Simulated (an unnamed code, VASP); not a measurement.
# GaP in two plane-wave programs

Aim: how closely do two programs agree when they are given the same cell, functional and k mesh? The cell is taken from a series of runs on this material, whose earlier steps may have relaxed, scaled, displaced or heated it; both programs get it as it stands.

Main program and level: unnamed code; plane waves, with VASP 6.6.1 beside it; zone-centre phonons at RPBE.

### 1. Set-up

It takes space group F-43m (No. 216, cubic). The conventional cell has a = 5.555 Å, b = 5.555 Å, c = 5.555 Å, α = 90.00°, β = 90.00°, γ = 90.00°. Nearest to Ga lie 4 P at 2.41 Å. Nearest to P lie 4 Ga at 2.41 Å. Farther neighbours are not listed.

As a file:

```xyz
2
Lattice="0.0000 2.7775 2.7775 2.7775 0.0000 2.7775 2.7775 2.7775 0.0000" Properties=species:S:1:pos:R:3 pbc="T T T"
Ga    0.0000    0.0000    0.0000
P     1.3887    1.3887    1.3887
```

### 2. VASP: zone-centre phonons, RPBE

Second derivatives magnify differences that forces hide, and they need a tight electronic threshold.

Lines of VASP's logs that name or quote its potential files are left out.

The input, INCAR:

```
SYSTEM = GaP
PREC = Accurate
ENCUT = 500
EDIFF = 1E-08
NELM = 120
ISMEAR = 0
SIGMA = 0.01
LREAL = .FALSE.
ALGO = Normal
GGA = RP
NBANDS = 15
LORBIT = 11
LWAVE = .FALSE.
LCHARG = .FALSE.
ISIF = 2
IBRION = 8
LEPSILON = .TRUE.
LASPH = .TRUE.
GGA_COMPAT = .FALSE.
EFERMI = MIDGAP
KPAR = 2
```

The input, POSCAR:

```
GaP
1.0
    0.0000000000      2.7774910098      2.7774910098
    2.7774910098      0.0000000000      2.7774910098
    2.7774910098      2.7774910098      0.0000000000
Ga P
1 1
Direct
    0.0000000000      0.0000000000      0.0000000000
    0.2500000000      0.2500000000      0.2500000000
```

The input, KPOINTS:

```
Automatic mesh
0
Gamma
8 8 8
0 0 0
```

Potentials, in the order of the species: Ga_d and P (PBE family, release 64).

Run with:

```sh
mpirun -np 2 vasp_std
```

Numbers of over 12 decimals in the logs are rounded to 6 here.

The log of the run:

```text
[banner, memory and clock lines left out]
running    2 mpi-ranks, on    1 nodes
 distrk:  each k-point on    1 cores,    2 groups
 distr:  one band on    1 cores,    1 groups

 POSCAR found type information on POSCAR GaP
 POSCAR found :  2 types and       2 ions
|                                                                             |
|               ----> ADVICE to this user running VASP <----                  |
|                                                                             |
|     You enforced a specific xc type in the INCAR file but a different       |
|     [... a line on the potential file left out ...]
|     I HOPE YOU KNOW WHAT YOU ARE DOING!                                     |
|                                                                             |

 LDA part: xc-table for (Slater+PW92), standard interpolation
 POSCAR, INCAR and KPOINTS ok, starting setup
 FFT: planning ... GRIDC
 FFT: planning ... GRID_SOFT
 FFT: planning ... GRID
 WAVECAR not read
 entering main loop
       N       E                     dE             d eps       ncg     rms          rms(c)
DAV:   1     0.832897724360E+02    0.83290E+02   -0.89977E+03   878   0.165E+03
DAV:   2    -0.228840819057E+01   -0.85578E+02   -0.81675E+02  1010   0.319E+02
DAV:   3    -0.857603670301E+01   -0.62876E+01   -0.62670E+01  1080   0.685E+01
DAV:   4    -0.868214727005E+01   -0.10611E+00   -0.10609E+00  1062   0.989E+00
DAV:   5    -0.868436256289E+01   -0.22153E-02   -0.22152E-02  1139   0.123E+00    0.460E+00
DAV:   6    -0.846923854598E+01    0.21512E+00   -0.38230E-01  1326   0.102E+01    0.307E+00
DAV:   7    -0.845468747845E+01    0.14551E-01   -0.99449E-02  1139   0.209E+00    0.118E+00
DAV:   8    -0.845889231373E+01   -0.42048E-02   -0.15637E-02  1018   0.156E+00    0.179E-01
DAV:   9    -0.845999919978E+01   -0.11069E-02   -0.20280E-03  1066   0.586E-01    0.118E-01
DAV:  10    -0.846018525804E+01   -0.18606E-03   -0.17970E-04  1143   0.131E-01    0.628E-02
DAV:  11    -0.846040970036E+01   -0.22444E-03   -0.46868E-04   975   0.147E-01    0.108E-02
DAV:  12    -0.846040947350E+01    0.22685E-06   -0.83814E-06  1146   0.335E-02    0.350E-03
DAV:  13    -0.846041086672E+01   -0.13932E-05   -0.30580E-06  1031   0.131E-02    0.420E-03
DAV:  14    -0.846041105868E+01   -0.19197E-06   -0.30374E-07  1101   0.366E-03    0.266E-03
DAV:  15    -0.846041105582E+01    0.28622E-08   -0.16725E-08   975   0.119E-03
   1 F= -.84604111E+01 E0= -.84604111E+01  d E =0.000000E+00
 Linear response reoptimize wavefunctions to high precision
DAV:   1    -0.846041104207E+01    0.13754E-07   -0.69044E-09  1109   0.519E-04
DAV:   2    -0.846041104209E+01   -0.24556E-10   -0.31424E-10   652   0.128E-04
 Linear response G [H, r] |phi>, progress :
  Direction:   1
       N       E                     dE             d eps       ncg     rms
RMM:   1    -0.397199758303E+02   -0.39720E+02    0.17486E+02  1017   0.224E+02
RMM:   2    -0.482828838716E+02   -0.85629E+01   -0.67361E+00  1816   0.335E+01
RMM:   3    -0.507162198934E+02   -0.24333E+01   -0.34432E+00  1787   0.827E+00
RMM:   4    -0.505406982595E+02    0.17552E+00    0.27730E-01  1885   0.234E+00
RMM:   5    -0.505940989118E+02   -0.53401E-01   -0.11890E-01  1885   0.625E-01
RMM:   6    -0.505816191564E+02    0.12480E-01    0.16812E-02  1900   0.211E-01
RMM:   7    -0.505840334334E+02   -0.24143E-02   -0.60920E-03  1926   0.784E-02
RMM:   8    -0.505833565648E+02    0.67687E-03    0.87746E-04  1945   0.319E-02
RMM:   9    -0.505834103278E+02   -0.53763E-04    0.37339E-04  1945   0.150E-02
RMM:  10    -0.505834654193E+02   -0.55092E-04   -0.16949E-04  1909   0.874E-03
RMM:  11    -0.505834172633E+02    0.48156E-04    0.31383E-04  1742   0.594E-03
RMM:  12    -0.505834806248E+02   -0.63362E-04   -0.31930E-04  1509   0.481E-03
RMM:  13    -0.505834095058E+02    0.71119E-04    0.39197E-04  1334   0.434E-03
RMM:  14    -0.505834908612E+02   -0.81355E-04   -0.42153E-04  1138   0.406E-03
RMM:  15    -0.505835151146E+02   -0.24253E-04   -0.66405E-04  1065   0.396E-03
RMM:  16    -0.505834571773E+02    0.57937E-04   -0.84724E-05  1026   0.390E-03
RMM:  17    -0.505834443742E+02    0.12803E-04    0.43224E-05  1026   0.388E-03
 Linear response G [H, r] |phi>, progress :
  Direction:   2
       N       E                     dE             d eps       ncg     rms
RMM:   1    -0.392064410694E+02   -0.39206E+02    0.14615E+02  1030   0.224E+02
RMM:   2    -0.494046598377E+02   -0.10198E+02   -0.14375E+00  1810   0.324E+01
RMM:   3    -0.522951056915E+02   -0.28904E+01   -0.32142E+00  1761   0.794E+00
RMM:   4    -0.521261467919E+02    0.16896E+00    0.27520E-01  1861   0.239E+00
RMM:   5    -0.521800382482E+02   -0.53891E-01   -0.12002E-01  1874   0.628E-01
RMM:   6    -0.521675428833E+02    0.12495E-01    0.17087E-02  1886   0.209E-01
[...]
Linear response to external field (no local field effect), progress :
  Direction:   3
       N       E                     dE             d eps       ncg     rms          rms(c)
RMM:   1    -0.178630472645E+00   -0.17863E+00    0.17147E+00   971   0.614E+00
RMM:   2    -0.702114793582E+00   -0.52348E+00   -0.66182E-02  1725   0.150E+00
RMM:   3    -0.705063326144E+00   -0.29485E-02   -0.13369E-02  1811   0.469E-01
RMM:   4    -0.705214581955E+00   -0.15126E-03   -0.54606E-04  1842   0.123E-01
[...]
RMM:   4    -0.133761085156E+01   -0.66154E-01   -0.31736E-02  5730   0.103E+00    0.206E-01
RMM:   5    -0.136172685972E+01   -0.24116E-01   -0.24432E-03  5808   0.320E-01    0.447E-02
RMM:   6    -0.137074424326E+01   -0.90174E-02   -0.29462E-04  5998   0.125E-01    0.361E-02
RMM:   7    -0.137235970323E+01   -0.16155E-02   -0.11649E-04  5555   0.588E-02    0.372E-03
RMM:   8    -0.137293447642E+01   -0.57477E-03   -0.89449E-08  6254   0.204E-02    0.323E-03
RMM:   9    -0.137297365818E+01   -0.39182E-04   -0.58811E-06  5761   0.825E-03    0.132E-03
RMM:  10    -0.137295828072E+01    0.15377E-04    0.19678E-07  6011   0.330E-03    0.533E-04
RMM:  11    -0.137295185451E+01    0.64262E-05   -0.73237E-07  5911   0.136E-03    0.270E-04
RMM:  12    -0.137295403612E+01   -0.21816E-05    0.17597E-07  5872   0.591E-04    0.106E-04
RMM:  13    -0.137295367189E+01    0.36423E-06    0.72520E-08  4874   0.250E-04    0.149E-05
RMM:  14    -0.137295292192E+01    0.74997E-06    0.12554E-07  3526   0.127E-04    0.226E-05
RMM:  15    -0.137295254988E+01    0.37204E-06    0.18657E-07  2413   0.907E-05    0.125E-05
RMM:  16    -0.137295279624E+01   -0.24637E-06    0.89254E-08  1926   0.761E-05    0.734E-06
 change of polarisation eV/A/(eV/A) component  2 :     0.801     2.497     0.337
 dielectric tensor                  component  2 :     3.383    11.543     1.424
 Linear response to external field, progress :
  Direction:   3
       N       E                     dE             d eps       ncg     rms          rms(c)
RMM:   1    -0.201142242638E+00   -0.20114E+00    0.46299E+00  3139   0.786E+00
RMM:   2    -0.129243659924E+01   -0.10913E+01   -0.80272E-02  5668   0.177E+00    0.155E+00
RMM:   3    -0.127145397724E+01    0.20983E-01   -0.32005E-02  5748   0.102E+00    0.944E-01
RMM:   4    -0.133759309240E+01   -0.66139E-01   -0.31659E-02  5729   0.103E+00    0.206E-01
RMM:   5    -0.136183345613E+01   -0.24240E-01   -0.24427E-03  5803   0.320E-01    0.443E-02
RMM:   6    -0.137073044076E+01   -0.88970E-02   -0.29163E-04  6004   0.125E-01    0.361E-02
RMM:   7    -0.137235780190E+01   -0.16274E-02   -0.11625E-04  5553   0.589E-02    0.377E-03
RMM:   8    -0.137293021880E+01   -0.57242E-03    0.92703E-07  6242   0.204E-02    0.320E-03
RMM:   9    -0.137297300976E+01   -0.42791E-04   -0.59520E-06  5769   0.832E-03    0.129E-03
RMM:  10    -0.137295891091E+01    0.14099E-04    0.18826E-07  6027   0.331E-03    0.518E-04
RMM:  11    -0.137295217752E+01    0.67334E-05   -0.54638E-07  5899   0.136E-03    0.259E-04
RMM:  12    -0.137295455042E+01   -0.23729E-05    0.25304E-07  5851   0.591E-04    0.113E-04
RMM:  13    -0.137295411185E+01    0.43857E-06    0.19668E-07  4861   0.251E-04    0.146E-05
RMM:  14    -0.137295339654E+01    0.71531E-06    0.55583E-08  3561   0.127E-04    0.238E-05
RMM:  15    -0.137295296913E+01    0.42741E-06    0.12280E-07  2434   0.911E-05    0.117E-05
RMM:  16    -0.137295322726E+01   -0.25813E-06    0.26164E-08  1905   0.759E-05    0.729E-06
 change of polarisation eV/A/(eV/A) component  3 :     0.641     0.546     2.497
 dielectric tensor                  component  3 :     2.709     2.307    11.543
 Linear response DOF=           2
 Linear response progress:
  Degree of freedom:   1/  2
       N       E                     dE             d eps       ncg     rms          rms(c)
RMM:   1    -0.164206072027E+00   -0.16421E+00    0.38944E-02  3601   0.759E+00
RMM:   2    -0.163249595567E+00    0.95648E-03   -0.26016E-02  5437   0.136E+00    0.499E-02
RMM:   3    -0.163365435032E+00   -0.11584E-03   -0.28946E-03  5737   0.377E-01    0.392E-02
RMM:   4    -0.163062813733E+00    0.30262E-03   -0.88712E-04  5925   0.148E-01    0.918E-03
RMM:   5    -0.163027247451E+00    0.35566E-04   -0.11867E-05  6133   0.455E-02    0.369E-03
RMM:   6    -0.163034306501E+00   -0.70590E-05    0.30025E-06  5873   0.184E-02    0.829E-04
RMM:   7    -0.163044196353E+00   -0.98899E-05   -0.80558E-07  5906   0.790E-03    0.178E-04
RMM:   8    -0.163043233381E+00    0.96297E-06    0.25233E-06  6128   0.344E-03    0.671E-05
RMM:   9    -0.163043223839E+00    0.95419E-08    0.35429E-07  5959   0.155E-03    0.282E-05
RMM:  10    -0.163043180229E+00    0.43610E-07    0.11381E-07  5951   0.757E-04    0.115E-05
RMM:  11    -0.163043229218E+00   -0.48989E-07   -0.27533E-08  6155   0.385E-04    0.132E-05
RMM:  12    -0.163043262814E+00   -0.33596E-07    0.16218E-07  6028   0.210E-04    0.799E-06
RMM:  13    -0.163043278685E+00   -0.15871E-07    0.32218E-07  5935   0.126E-04    0.132E-06
RMM:  14    -0.163043297053E+00   -0.18368E-07    0.20015E-07  6261   0.858E-05    0.146E-06
RMM:  15    -0.163043312697E+00   -0.15644E-07    0.10749E-07  5658   0.649E-05    0.672E-07
RMM:  16    -0.163043320976E+00   -0.82789E-08    0.38874E-08  4843   0.559E-05    0.189E-07
 first order change of Fermi-energy  -0.97637E+00
 force on displaced ion       1 direction 1 :  -8.840  -0.000  -0.000
 Born effective charge ion    1 direction 1 :   2.274   0.000   0.000
 Linear response progress:
  Degree of freedom:   2/  2
       N       E                     dE             d eps       ncg     rms          rms(c)
RMM:   1    -0.505318170473E-01   -0.50532E-01    0.98416E-03  6308   0.168E+00
RMM:   2    -0.470932326510E-01    0.34386E-02   -0.52464E-03  5200   0.473E-01    0.118E-01
RMM:   3    -0.472306924167E-01   -0.13746E-03   -0.33124E-04  5663   0.146E-01    0.595E-02
RMM:   4    -0.476439236127E-01   -0.41323E-03   -0.28401E-05  5597   0.595E-02    0.119E-02
RMM:   5    -0.477044003086E-01   -0.60477E-04    0.22789E-06  5968   0.216E-02    0.792E-03
RMM:   6    -0.476892445110E-01    0.15156E-04   -0.72746E-07  5601   0.784E-03    0.436E-03
RMM:   7    -0.476886696695E-01    0.57484E-06   -0.96927E-07  5710   0.347E-03    0.180E-04
RMM:   8    -0.476868303979E-01    0.18393E-05   -0.60659E-09  5820   0.102E-03    0.180E-04
RMM:   9    -0.476864998234E-01    0.33057E-06    0.68854E-08  5591   0.420E-04    0.594E-05
RMM:  10    -0.476865688727E-01   -0.69049E-07    0.34068E-08  5936   0.152E-04    0.189E-05
RMM:  11    -0.476866466606E-01   -0.77788E-07   -0.36438E-10  5713   0.776E-05    0.849E-06
RMM:  12    -0.476866464729E-01    0.18768E-09   -0.16248E-09  5657   0.471E-05    0.212E-06
 first order change of Fermi-energy   0.97681E+00
 force on displaced ion       2 direction 1 :  -8.826   0.000   0.000
 Born effective charge ion    2 direction 1 :  -2.395   0.000   0.000
 Born effective charges drift removed
 Linear response finished
```

OUTCAR, selected parts (step 2):

```text
ion  position               nearest neighbor table
   1  0.000  0.000  0.000-   2 2.41   2 2.41   2 2.41   2 2.41
   2  0.250  0.250  0.250-   1 2.41   1 2.41   1 2.41   1 2.41

  LATTYP: Found a face centered cubic cell.
 ALAT       =     5.5549820196

 Subroutine GETGRP returns: Found 24 space group operations
 (whereof 24 operations were pure point group operations)

The static configuration has the point symmetry T_d .

 Found     29 irreducible k-points:

   k-points           NKPTS =     29   k-points in BZ     NKDIM =     29   number of bands    NBANDS=     15

   dimension x,y,z NGX =    30 NGY =   30 NGZ =   30
   dimension x,y,z NGXF=    60 NGYF=   60 NGZF=   60

   ENCUT  =  500.0 eV  36.75 Ry    6.06 a.u.   7.16  7.16  7.16*2*pi/ulx,y,z

   NELECT =      18.0000    total number of electrons

 k-points in reciprocal lattice and weights: Automatic mesh
   0.00000000  0.00000000  0.00000000       0.002
   0.12500000  0.00000000  0.00000000       0.016
   0.25000000  0.00000000  0.00000000       0.016
   0.37500000  0.00000000  0.00000000       0.016
   0.50000000  0.00000000  0.00000000       0.008
   0.12500000  0.12500000  0.00000000       0.012
   0.25000000  0.12500000  0.00000000       0.047
   0.37500000  0.12500000  0.00000000       0.047
   0.50000000  0.12500000  0.00000000       0.047
[...]
-0.37500000  0.50000000  0.12500000       0.023
  -0.25000000  0.50000000  0.25000000       0.012

 average (electrostatic) potential at core
       1 -65.9699       2 -83.9436

  Total       -0.0191055     -0.0191055     -0.0191055      0.0000000      0.0000000      0.0000000
  in kB       -0.7143022     -0.7143022     -0.7143022      0.0000000      0.0000000      0.0000000
  external PRESSURE =      -0.7143022 kB  Pullay stress =       0.0000000 kB

  energy-cutoff  :      500.00
  volume of cell :       42.85
      direct lattice vectors                 reciprocal lattice vectors
     0.000000000  2.777491010  2.777491010    -0.180018584  0.180018584  0.180018584
     2.777491010  0.000000000  2.777491010     0.180018584 -0.180018584  0.180018584
     2.777491010  2.777491010  0.000000000     0.180018584  0.180018584 -0.180018584

 POSITION                                       TOTAL-FORCE (eV/Angst)
 -----------------------------------------------------------------------------------
      0.00000      0.00000      0.00000         0.000000      0.000000      0.000000
      1.38875      1.38875      1.38875        -0.000000     -0.000000      0.000000
 -----------------------------------------------------------------------------------
    total drift:                                0.000000      0.000000      0.000000

 MACROSCOPIC STATIC DIELECTRIC TENSOR (including local field effects in DFT)
 ------------------------------------------------------
          11.542813     0.000000     0.000000
           0.000000    11.542813     0.000000
           0.000000    -0.000000    11.542813
 ------------------------------------------------------

 PIEZOELECTRIC TENSOR (including local field effects)  for field in x, y, z        (C/m^2)
          XX          YY          ZZ          XY          YZ          ZX
  --------------------------------------------------------------------------------
  x     0.00000     0.00000     0.00000     0.00000    -0.84765     0.00000
  y    -0.00000     0.00000     0.00000     0.00000     0.00000    -0.84765
  z     0.00000    -0.00000     0.00000    -0.84765     0.00000     0.00000

 BORN EFFECTIVE CHARGES (including local field effects) (in |e|, cummulative output)
 ---------------------------------------------------------------------------------
 ion    1
    1     2.33206    -0.00000     0.00000
    2    -0.00000     2.33206     0.00000
    3     0.00000    -0.00000     2.33206
 ion    2
    1    -2.33206     0.00000    -0.00000
    2     0.00000    -2.33206    -0.00000
    3     0.00000     0.00000    -2.33206

 Eigenvectors and eigenvalues of the dynamical matrix
 ----------------------------------------------------

   1 f  =   10.031610 THz    63.030464 2PiTHz  334.618489 cm-1    41.487386 meV
             X         Y         Z           dx          dy          dz
      0.000000  0.000000  0.000000     0.000000    0.554920    0.000000
      1.388746  1.388746  1.388746     0.000000   -0.831904    0.000000

   2 f  =   10.031610 THz    63.030464 2PiTHz  334.618489 cm-1    41.487386 meV
             X         Y         Z           dx          dy          dz
      0.000000  0.000000  0.000000    -0.554920    0.000000    0.000000
      1.388746  1.388746  1.388746     0.831904    0.000000    0.000000

   3 f  =   10.031610 THz    63.030464 2PiTHz  334.618489 cm-1    41.487386 meV
             X         Y         Z           dx          dy          dz
      0.000000  0.000000  0.000000     0.000000    0.000000   -0.554920
      1.388746  1.388746  1.388746     0.000000    0.000000    0.831904

   4 f/i=    0.003696 THz     0.023220 2PiTHz    0.123273 cm-1     0.015284 meV
             X         Y         Z           dx          dy          dz
      0.000000  0.000000  0.000000     0.831904    0.000000    0.000000
      1.388746  1.388746  1.388746     0.554920    0.000000    0.000000

   5 f/i=    0.003696 THz     0.023220 2PiTHz    0.123273 cm-1     0.015284 meV
             X         Y         Z           dx          dy          dz
      0.000000  0.000000  0.000000     0.000000   -0.831904    0.000000
      1.388746  1.388746  1.388746     0.000000   -0.554920    0.000000

   6 f/i=    0.003696 THz     0.023220 2PiTHz    0.123273 cm-1     0.015284 meV
             X         Y         Z           dx          dy          dz
      0.000000  0.000000  0.000000     0.000000    0.000000    0.831904
      1.388746  1.388746  1.388746     0.000000    0.000000    0.554920

 MACROSCOPIC STATIC DIELECTRIC TENSOR IONIC CONTRIBUTION
 ------------------------------------------------------
           2.599734    -0.000000     0.000000
          -0.000000     2.599734    -0.000000
           0.000000    -0.000000     2.599734
 ------------------------------------------------------

 ELASTIC MODULI CONTR FROM IONIC RELAXATION (kBar)
 Direction    XX          YY          ZZ          XY          YZ          ZX
 --------------------------------------------------------------------------------
 XX          -0.0000      0.0000      0.0000     -0.0000      0.0000     -0.0000
 YY           0.0000     -0.0000     -0.0000     -0.0000     -0.0000      0.0000
 ZZ           0.0000     -0.0000     -0.0000      0.0000     -0.0000     -0.0000
 XY          -0.0000     -0.0000      0.0000   -132.4885      0.0000      0.0000
 YZ           0.0000     -0.0000     -0.0000      0.0000   -132.4885      0.0000
 ZX          -0.0000      0.0000     -0.0000      0.0000      0.0000   -132.4885
 --------------------------------------------------------------------------------

 PIEZOELECTRIC TENSOR IONIC CONTR  for field in x, y, z        (C/m^2)
          XX          YY          ZZ          XY          YZ          ZX
  --------------------------------------------------------------------------------
  x    -0.00000     0.00000     0.00000     0.00000     0.55224    -0.00000
  y     0.00000    -0.00000     0.00000     0.00000    -0.00000     0.55224
  z     0.00000     0.00000    -0.00000     0.55224     0.00000    -0.00000
```

The dielectric response converges more slowly with the mesh than energies do, so tensor and charges may still move on a finer one.

### Going back: too coarse a k mesh for the dielectric tensor

The dielectric tensor of VASP's phonon run in step 2 comes from a 8×8×8 mesh. It converges far more slowly with the k mesh than the energy does, because the transitions with the least energy weigh most and often lie in a small part of the zone. VASP doesn't warn of that, so only denser meshes can show it.

The rerun has a denser mesh (without the modes, to save time). Changes to INCAR:

```diff
-IBRION = 8
```

KPOINTS:

```
Automatic mesh
0
Gamma
24 24 24
0 0 0
```

VASP rounds the bands to 16 for these ranks. The runs of the test:

| run | k mesh | ε∞ xx | Born charge xx of the first Ga (e) | Born charge xx of the first P (e) |
| --- | --- | --- | --- | --- |
| first run | 8×8×8 | 11.543 | 2.332 | -2.332 |
| the same again | 8×8×8 | 11.543 | 2.332 | -2.332 |
| test | 12×12×12 | 10.689 | 2.282 | -2.282 |
| test | 16×16×16 | 10.574 | 2.277 | -2.277 |
| rerun | 24×24×24 | 10.552 | 2.277 | -2.277 |

The last two rows agree within 0.023 in ε∞ and 0.001 e, so these results are converged in this setting to about that. The first run was on 2 MPI ranks of Intel Xeon Platinum 8259CL at 2.50GHz (Skylake/Cascade Lake), shared host. The new runs used another build of VASP 6.6.1, on 16 MPI ranks of AMD EPYC (Zen 3) in a virtual machine, shared host.

ε∞ xx goes from 11.543 to 10.552 (-8.6 %), the Born charge xx of the first Ga goes from 2.332 to 2.277 e (-2.4 %) and the Born charge xx of the first P goes from -2.332 to -2.277 e (-2.4 %). The new values replace the first ones. The other numbers above are still those of the first settings.

(Part 1 of 2 ends here.)

[Lines on the potential files, build, host, timing and source positions are cut from VASP's logs without a mark.]

[Logs are printed without paths, hosts, clocks, repeated set-up lines and the standing remarks that a program may print on its own settings, such as how far it seeks lower states.]

[Hosts, paths, dates, database ids (printed as entryN), source tags and the programs' standing remarks are cut or masked in the printed files.]
